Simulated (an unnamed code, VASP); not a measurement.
# Te2Mo in two plane-wave programs, part 3 of 3

Aim: how closely do two programs agree when they are given the same cell, functional and k mesh? The cell is taken from a series of runs on this material, whose earlier steps may have relaxed, scaled, displaced or heated it; both programs get it as it stands.

VASP 6.6.1 and the unnamed code.

So far: Starting point; the unnamed code: zone-centre phonons, PBEsol, pair 1; VASP: zone-centre phonons, PBEsol, pair 1; Differences; What the set-up changes.

**6. The unnamed code: zone-centre phonons, PBEsol, pair 2**

Level of this step: the unnamed code beside VASP: Kohn-Sham DFT, plane waves, PBEsol (unnamed code).

Second derivatives magnify differences that forces hide, and they need a tight electronic threshold.

The cell is taken from a series of runs on this material, whose earlier steps may have relaxed, scaled, displaced or heated it; both programs get it as it stands.

Input file input.yaml:

```yaml
crystal:
  lattice:
    - [3.59570537, 0.0, 0.0]
    - [-1.797852685, 3.0232739756, 0.0]
    - [0.0, 0.0, 31.0]
  atoms:
    - { symbol: Mo, position: [0.3316998909, 0.6633997818, 0.3225806452] }
    - { symbol: Te, position: [0.6674833879, 0.3349667758, 0.3801042847] }
    - { symbol: Te, position: [0.6674833879, 0.3349667758, 0.2650570057] }
  periodic: [true, true, false]
kpoints:
  mp_grid: { grid: [9, 9, 1] }
hamiltonian:
  xc: pbesol
  pseudopotentials: { kind: paw, paw: { folder: soft_1 }, xc_functional: pbe }
scf:
  occupations: { method: fixed }
output:
  eigenvalues: true
phonons:
  method: dfpt
```

On the command line:

```bash
$ dft run input.yaml --threads 4 --pin off --max-ram 16384MiB --backend cpu --events-out ev --progress --plain --runs-dir out
```

Numbers of over 12 decimals in the logs are rounded to 6 here.

Log:

```text
[...]
Crystal: 3 atoms, lattice volume = 336.995 Å³
Basis set: ecut = 420 eV, 6507 PW (Γ), exchange–correlation on 60×60×432 points (8 copies of the dense FFT grid, shifted against one another)
Bands: 28, of which v1, the nominal top of the filled ones, is band 23 counted from 1 (22 counted from 0)
Symmetry: 4 space group operations
[...]
k-point 24: bands = [... 19 lower, -7.7570, -7.2878, -6.1540, -5.3263, -3.5488, -3.4242, -2.7803, -1.4042, ... 1 higher]
  ° read free of the cell's end (the report's vacuum.weakly_bound_levels)
[...]
ASR residual: 9.327e-5 → 0.000e0 eV/Å²; symmetrization residual: 6.143e-5 eV/Å²
[...]
ASR residual per site (eV/Å²): 5.01e-5 9.33e-5 6.74e-5
  Γ frequencies (cm⁻¹): 0.00 0.00 0.00 117.10 117.65 172.88 234.16 237.70 292.89
[...]
[key lines of the parts left out:]
SCF converged after 13 iterations
Free energy (F): -18701.460616 eV
Fermi energy:    -4.986825 eV
```

Run time: 80 s. Hardware: 4 threads of Arm Neoverse V1, shared host; peak memory 1.3 GiB.

**7. VASP: zone-centre phonons, PBEsol, pair 2**

The same cell, functional and mesh now go to VASP, with its own data sets.

Input file INCAR:

```
SYSTEM = Te2Mo
PREC = Accurate
ENCUT = 500
EDIFF = 1E-08
NELM = 120
ISMEAR = 0
SIGMA = 0.01
LREAL = .FALSE.
ALGO = Normal
GGA = PS
NBANDS = 19
LASPH = .TRUE.
LORBIT = 11
LWAVE = .FALSE.
LCHARG = .FALSE.
ISIF = 2
LDIPOL = .TRUE.
IDIPOL = 3
DIPOL = 0.5 0.5 0.323
LVHAR = .TRUE.
IBRION = 8
GGA_COMPAT = .FALSE.
EFERMI = MIDGAP
NELMDL = -8
KPAR = 2
```

Input file POSCAR:

```
Te2Mo
1.0
    3.5957053700      0.0000000000      0.0000000000
   -1.7978526850      3.0232739756      0.0000000000
    0.0000000000      0.0000000000     31.0000000000
Mo Te
1 2
Direct
    0.3316998909      0.6633997818      0.3225806452
    0.6674833879      0.3349667758      0.3801042847
    0.6674833879      0.3349667758      0.2650570057
```

Input file KPOINTS:

```
Automatic mesh
0
Gamma
9 9 1
0 0 0
```

The projector-augmented-wave data sets are Mo_sv and Te (PBE family, release 64).

On the command line:

```bash
$ mpirun -np 2 vasp_std
```

Log:

```text
[banner, memory and clock lines left out]
running    2 mpi-ranks, on    1 nodes
[...]
[... a notice as in an earlier step ...]

 LDA part: xc-table for (Slater+PW92), standard interpolation
 POSCAR, INCAR and KPOINTS ok, starting setup
[...]
entering main loop
       N       E                     dE             d eps       ncg     rms          rms(c)
DAV:   1     0.129003712657E+03    0.12900E+03   -0.11995E+04  1350   0.964E+02
DAV:   2    -0.890182801492E+01   -0.13791E+03   -0.13530E+03  1352   0.188E+02
DAV:   3    -0.201299101720E+02   -0.11228E+02   -0.11158E+02  1369   0.470E+01
DAV:   4    -0.203587062975E+02   -0.22880E+00   -0.22782E+00  1343   0.693E+00
[...]
DAV:  29    -0.195896858091E+02   -0.14456E-07    0.30454E-09   670   0.379E-05    0.598E-05
DAV:  30    -0.195896858211E+02   -0.11986E-07    0.30565E-09   613   0.306E-05    0.136E-05
DAV:  31    -0.195896858232E+02   -0.21173E-08    0.31152E-09   592   0.146E-05
   1 F= -.19589686E+02 E0= -.19589686E+02  d E =0.000000E+00
[...]
RMM:  11    -0.371935334466E-01    0.23763E-07   -0.18830E-10  1735   0.381E-05    0.751E-06
RMM:  12    -0.371935208960E-01    0.12551E-07   -0.12332E-08  1641   0.318E-05    0.320E-06
RMM:  13    -0.371935182571E-01    0.26388E-08    0.41633E-08  1669   0.260E-05    0.117E-06
 first order change of Fermi-energy   0.14436E-01
 force on displaced ion       2 direction 2 :  -0.000  -6.878  -0.304
 Linear response progress:
  Degree of freedom:   6/  6
       N       E                     dE             d eps       ncg     rms          rms(c)
RMM:   1    -0.115525982472E+00   -0.11553E+00   -0.22938E-02  2459   0.162E+00
RMM:   2    -0.845083822589E-01    0.31018E-01   -0.13152E-02  1629   0.546E-01    0.323E-01
RMM:   3    -0.797028819239E-01    0.48055E-02   -0.20083E-02  1608   0.426E-01    0.221E-01
RMM:   4    -0.781876784941E-01    0.15152E-02   -0.11267E-03  1470   0.156E-01    0.110E-01
[...]
RMM:  27    -0.785649008188E-01   -0.11124E-07   -0.17360E-07  1166   0.559E-05    0.476E-07
RMM:  28    -0.785649033820E-01   -0.25632E-08   -0.12591E-07   928   0.556E-05    0.334E-06
RMM:  29    -0.785649024549E-01    0.92707E-09   -0.66711E-08   665   0.555E-05    0.152E-06
 first order change of Fermi-energy   0.12581E+01
 force on displaced ion       2 direction 3 :  -0.000  -0.299  -7.061
 Linear response finished
```

Hardware: 2 MPI ranks of Intel Xeon Platinum 8488C (Sapphire Rapids), shared host.

OUTCAR, selected parts (step 7):

```text
  Total       -1.5799643     -0.3753875      0.1017564      0.0000000      0.0000000      0.0000000
  in kB       -7.5116362     -1.7847078      0.4837811      0.0000000      0.0000000      0.0000000
  external PRESSURE =      -2.9375210 kB  Pullay stress =       0.0000000 kB

 POSITION                                       TOTAL-FORCE (eV/Angst)
 -----------------------------------------------------------------------------------
     -0.00000      2.00564     10.00000        -0.000000     -0.001334      0.000000
      1.79785      1.01270     11.78323         0.000000      0.000667      0.031108
      1.79785      1.01270      8.21677         0.000000      0.000667     -0.031108
 -----------------------------------------------------------------------------------
    total drift:                                0.000000     -0.000213      0.000012

[... 1 part as in an earlier step ...]

[... 1 further part left out ...]
```

**8. Comparison**

What differs besides the data sets and the points named for the pairs above, as far as they apply: the data sets hold 46 valence electrons in the unnamed code (on its PAW soft_1 files) and 26 in VASP. Total energies have different zeros and are not compared.

Compared:

```
                              quantity  unnamed   VASP  difference
frequency 1 of the sorted lists (cm⁻¹)     0.0  -108.8      +108.8
```

That frequency is where the two lists differ most. Here are all the zone-centre modes by rising frequency (cm⁻¹; imaginary ones negative). Three are rigid translations and should lie at zero:

```csv
program,modes
unnamed code,"0.0, 0.0, 0.0, 117.1, 117.7, 172.9, 234.2, 237.7, 292.9"
VASP,"-108.8, -0.1, -0.1, 117.2, 117.8, 173.6, 234.3, 237.8, 384.7"
```

Not compared: the zone-centre modes one by one (VASP has an acoustic mode far from zero). Where the cell holds vacuum, a pressure given here is an average over it and none of the material.

**9. VASP: zone-centre phonons, PBEsol, pair 3**

Second derivatives magnify differences that forces hide, and they need a tight electronic threshold.

INCAR is that of step 7.

Input file POSCAR:

```
Te2Mo
1.0
    3.4909760873      0.0000000000      0.0000000000
   -1.7454880436      3.1139721950      0.0000000000
    0.0000000000      0.0000000000     31.0000000000
Mo Te
1 2
Direct
    0.3348399366      0.6696798734      0.3225806452
    0.6659133649      0.3318267300      0.3801054568
    0.6659133649      0.3318267300      0.2650558336
```

KPOINTS is that of step 7.

On the command line:

```bash
$ mpirun -np 2 vasp_std
```

Log:

```text
[... set-up lines as in an earlier step ...]
 entering main loop
       N       E                     dE             d eps       ncg     rms          rms(c)
DAV:   1     0.131191303077E+03    0.13119E+03   -0.11887E+04  1342   0.960E+02
DAV:   2    -0.885915374756E+01   -0.14005E+03   -0.13670E+03  1321   0.192E+02
DAV:   3    -0.201202567711E+02   -0.11261E+02   -0.11159E+02  1334   0.474E+01
DAV:   4    -0.203586159696E+02   -0.23836E+00   -0.23774E+00  1362   0.719E+00
[...]
DAV:  29    -0.195891542525E+02   -0.14804E-07    0.30259E-09   664   0.378E-05    0.591E-05
DAV:  30    -0.195891542648E+02   -0.12269E-07    0.30153E-09   605   0.292E-05    0.145E-05
DAV:  31    -0.195891542671E+02   -0.22792E-08    0.30851E-09   583   0.147E-05
   1 F= -.19589154E+02 E0= -.19589154E+02  d E =0.000000E+00
 Linear response reoptimize wavefunctions to high precision
DAV:   1    -0.195891542683E+02   -0.12606E-08    0.30742E-09   631   0.881E-06
DAV:   2    -0.195891542683E+02    0.90949E-11    0.30904E-09   625   0.316E-06
[...]
RMM:  11    -0.380240480334E-01    0.44149E-07    0.98048E-09  1716   0.227E-05    0.105E-05
RMM:  12    -0.380240327537E-01    0.15280E-07    0.29509E-09  1632   0.161E-05    0.303E-06
RMM:  13    -0.380240296332E-01    0.31205E-08   -0.42750E-09  1668   0.945E-06    0.165E-06
 first order change of Fermi-energy  -0.16648E-01
 force on displaced ion       2 direction 2 :  -0.000  -6.740   0.295
 Linear response progress:
  Degree of freedom:   6/  6
       N       E                     dE             d eps       ncg     rms          rms(c)
RMM:   1    -0.115721972530E+00   -0.11572E+00   -0.24866E-02  2459   0.162E+00
RMM:   2    -0.845102184349E-01    0.31212E-01   -0.13145E-02  1632   0.546E-01    0.323E-01
RMM:   3    -0.796974254667E-01    0.48128E-02   -0.20002E-02  1606   0.426E-01    0.221E-01
RMM:   4    -0.781887593642E-01    0.15087E-02   -0.11234E-03  1472   0.156E-01    0.110E-01
[...]
RMM:  24    -0.785662993745E-01   -0.45682E-07   -0.73460E-09  1367   0.116E-05    0.360E-07
RMM:  25    -0.785663280978E-01   -0.28723E-07   -0.11382E-08  1202   0.112E-05    0.271E-07
RMM:  26    -0.785663356429E-01   -0.75451E-08   -0.12361E-08  1144   0.110E-05    0.311E-07
 first order change of Fermi-energy   0.12580E+01
 force on displaced ion       2 direction 3 :   0.000   0.295  -7.059
 Linear response finished
```

From OUTCAR (step 9):

```text
  Total       -0.3203815     -1.6329172      0.1016796     -0.0000000      0.0000000      0.0000000
  in kB       -1.5231923     -7.7633908      0.4834159     -0.0000000      0.0000000      0.0000000
  external PRESSURE =      -2.9343891 kB  Pullay stress =       0.0000000 kB

 POSITION                                       TOTAL-FORCE (eV/Angst)
 -----------------------------------------------------------------------------------
     -0.00000      2.08536     10.00000         0.000000      0.001075     -0.000000
      1.74549      1.03330     11.78327        -0.000000     -0.000538      0.030920
      1.74549      1.03330      8.21673        -0.000000     -0.000538     -0.030920
 -----------------------------------------------------------------------------------
    total drift:                                0.000001      0.000111      0.000011

[... 1 part as in an earlier step ...]

[... 1 further part left out ...]
```

**10. The unnamed code: zone-centre phonons, PBEsol, pair 3**

The same cell, functional and mesh now go to the unnamed code, which takes its cutoff from its data sets.

The cell is taken from a series of runs on this material, whose earlier steps may have relaxed, scaled, displaced or heated it; both programs get it as it stands.

input.yaml, the sections that differ from step 6:

```yaml
crystal:
  lattice:
    - [3.4909760873, 0.0, 0.0]
    - [-1.7454880436, 3.113972195, 0.0]
    - [0.0, 0.0, 31.0]
  atoms:
    - { symbol: Mo, position: [0.3348399366, 0.6696798734, 0.3225806452] }
    - { symbol: Te, position: [0.6659133649, 0.33182673, 0.3801054568] }
    - { symbol: Te, position: [0.6659133649, 0.33182673, 0.2650558336] }
  periodic: [true, true, false]
# kpoints, hamiltonian, scf, output, phonons: as in step 6
```

On the command line:

```bash
$ dft run input.yaml --threads 4 --pin off --max-ram 16384MiB --backend cpu --events-out ev --progress --plain --runs-dir out
```

Log:

```text
[...]
Crystal: 3 atoms, lattice volume = 336.995 Å³
Basis set: ecut = 420 eV, 6517 PW (Γ), exchange–correlation on 48×48×432 points (8 copies of the dense FFT grid, shifted against one another)
Bands: 28, of which v1, the nominal top of the filled ones, is band 23 counted from 1 (22 counted from 0)
Symmetry: 4 space group operations
[...]
k-point 24: bands = [... 19 lower, -7.7868, -7.1409, -6.0729, -5.4787, -3.5895, -3.1399, -2.8792, -1.3033, ... 1 higher]
  ° read free of the cell's end (the report's vacuum.weakly_bound_levels)
[...]
ASR residual: 1.522e-4 → 0.000e0 eV/Å²; symmetrization residual: 5.477e-5 eV/Å²
[...]
ASR residual per site (eV/Å²): 1.52e-4 1.01e-4 9.92e-5
  Γ frequencies (cm⁻¹): 0.00 0.00 0.00 116.95 117.77 172.86 234.35 237.51 292.87
[...]
[key lines of the parts left out:]
SCF converged after 12 iterations
Free energy (F): -18701.460106 eV
Fermi energy:    -4.986687 eV
```

Wall time 72 s (4 threads of Arm Neoverse V1, shared host); peak memory 1.2 GiB.

**11. Comparison**

What differs besides the data sets and the points named for the pairs above, as far as they apply: the data sets hold 46 valence electrons in the unnamed code (on its PAW soft_1 files) and 26 in VASP. Total energies have different zeros and are not compared.

The two programs side by side:

| quantity | unnamed code | VASP | difference |
| --- | --- | --- | --- |
| frequency 1 of the sorted lists (cm⁻¹) | 0.0 | -108.8 | +108.8 |

That frequency is where the two lists differ most. Here are all the zone-centre modes by rising frequency (cm⁻¹; imaginary ones negative). Three are rigid translations and should lie at zero:

| program | modes |
| --- | --- |
| unnamed code | 0.0, 0.0, 0.0, 117.0, 117.8, 172.9, 234.3, 237.5, 292.9 |
| VASP | -108.8, 0.0, 0.0, 117.1, 117.8, 173.6, 234.4, 237.6, 384.7 |

Not compared: the zone-centre modes one by one (VASP has an acoustic mode far from zero). Where the cell holds vacuum, a pressure given here is an average over it and none of the material.

**12. Summary of results**

| Property | Result |
| --- | --- |
| difference in frequency 1 of the sorted lists (zone-centre phonons, PBEsol, pair 1) | 109 cm⁻¹ |
| difference in frequency 1 of the sorted lists (zone-centre phonons, PBEsol, pair 2) | 109 cm⁻¹ |
| difference in frequency 1 of the sorted lists (zone-centre phonons, PBEsol, pair 3) | 109 cm⁻¹ |

In words: The difference in frequency 1 of the sorted lists is 109 cm⁻¹ (zone-centre phonons, PBEsol, pair 1). The data sets hold unlike numbers of valence electrons (46 in the unnamed code and 26 in VASP), so part of the differences may come from the potentials. Zone-centre phonons, PBEsol, pair 1, VASP with the data sets Mo and Te_sv_GW and a cutoff of 600 eV: the difference in frequency 1 of the sorted lists goes from 109 to 342 cm⁻¹. What causes the difference of the zone-centre phonons, PBEsol, pair 2 pair stays open here. What causes the difference of the zone-centre phonons, PBEsol, pair 3 pair stays open here. How closely two codes agree says nothing of how well the functional describes the real material.

**A fault in the set-up: the dipole correction in a response run**

Step 3, named below, is in an earlier part.

The input of VASP's phonon run in step 3 combines linear response (IBRION = 8) with the dipole correction (LDIPOL). VASP doesn't warn of that, but in this version the combination can spoil the modes that move atoms along the normal. The modes show it: a free slab can be moved in any direction at no cost, so three of them must be zero, yet only two lie within 10 cm⁻¹ of zero.

The rerun leaves the dipole correction out. Changes to INCAR:

```diff
-LDIPOL = .TRUE.
-IDIPOL = 3
-DIPOL = 0.5 0.5 0.323
-LVHAR = .TRUE.
-KPAR = 2
+KPAR = 8
```

KPAR shares the k points among the ranks. Before and after:

| run | LDIPOL |
| --- | --- |
| first run | on |
| rerun | off |
| finite displacements | on |

The modes in cm⁻¹, with imaginary ones negative and each column sorted, so that a row need not be the same vibration throughout:

| no. | first run | rerun | finite displacements |
| --- | --- | --- | --- |
| 1 | -109.3 | -0.1 | 0.0 |
| 2 | -0.1 | 0.0 | 0.0 |
| 3 | 0.0 | 0.0 | 0.0 |
| 4 | 117.5 | 117.5 | 117.5 |
| 5 | 118.0 | 118.0 | 118.0 |
| 6 | 173.8 | 173.8 | 173.8 |
| 7 | 235.9 | 235.9 | 235.9 |
| 8 | 237.9 | 237.9 | 237.9 |
| 9 | 386.2 | 294.7 | 294.8 |

Finite displacements (IBRION = 6) are an independent check, and do work with the dipole correction. Row by row, the rerun and that check differ by at most 0.1 cm⁻¹. The first run was on 2 MPI ranks of Intel Xeon Platinum 8488C (Sapphire Rapids), shared host. The new runs used another build of VASP 6.6.1, on 8 MPI ranks of AMD EPYC (Zen 4) in a virtual machine, shared host.

The same test was made on these other runs of the study (modes are numbered from the lowest):

| run | quantity | first | rerun |
| --- | --- | --- | --- |
| PBEsol phonon run, Mo + Te_sv_GW, first cell vector 3.491 Å | mode 1 (cm⁻¹) | -341.6 | -2.5 |
|  | mode 9 (cm⁻¹) | 591.8 | 293.6 |
| PBEsol phonon run, Mo_sv + Te, first cell vector 3.596 Å (step 7) | mode 1 (cm⁻¹) | -108.8 | -0.1 |
|  | mode 9 (cm⁻¹) | 384.7 | 293.8 |
| PBEsol phonon run, Mo_sv + Te, first cell vector 3.491 Å (step 9) | mode 1 (cm⁻¹) | -108.8 | 0.0 |
|  | mode 9 (cm⁻¹) | 384.7 | 293.7 |

The run with the data sets Mo and Te_sv_GW had the dipole correction on too, so the difference in frequency given for it above doesn't measure what the data sets change. Leaving the correction out isn't enough on that run's build of VASP, whose linear response has a second fault on this input. The rerun's build doesn't show it. Row by row, its rerun and the unnamed code differ by at most 4.6 cm⁻¹.

Row by row, the first run and the rerun differ most at no. 1 (-109.3 against -0.1 cm⁻¹) and no. 9 (386.2 against 294.7 cm⁻¹). These values supersede the first ones. Other numbers and conclusions that rest on the first run may be off too.

[Lines on the potential files, build, host, timing and source positions are cut from VASP's logs without a mark.]

[Logs are printed without paths, hosts, clocks, repeated set-up lines and the standing remarks that a program may print on its own settings, such as how far it seeks lower states.]

[Hosts, paths, dates, database ids (printed as entryN), source tags and the programs' standing remarks are cut or masked in the printed files.]

[VASP runs that did not converge can be left out without a line of their own.]
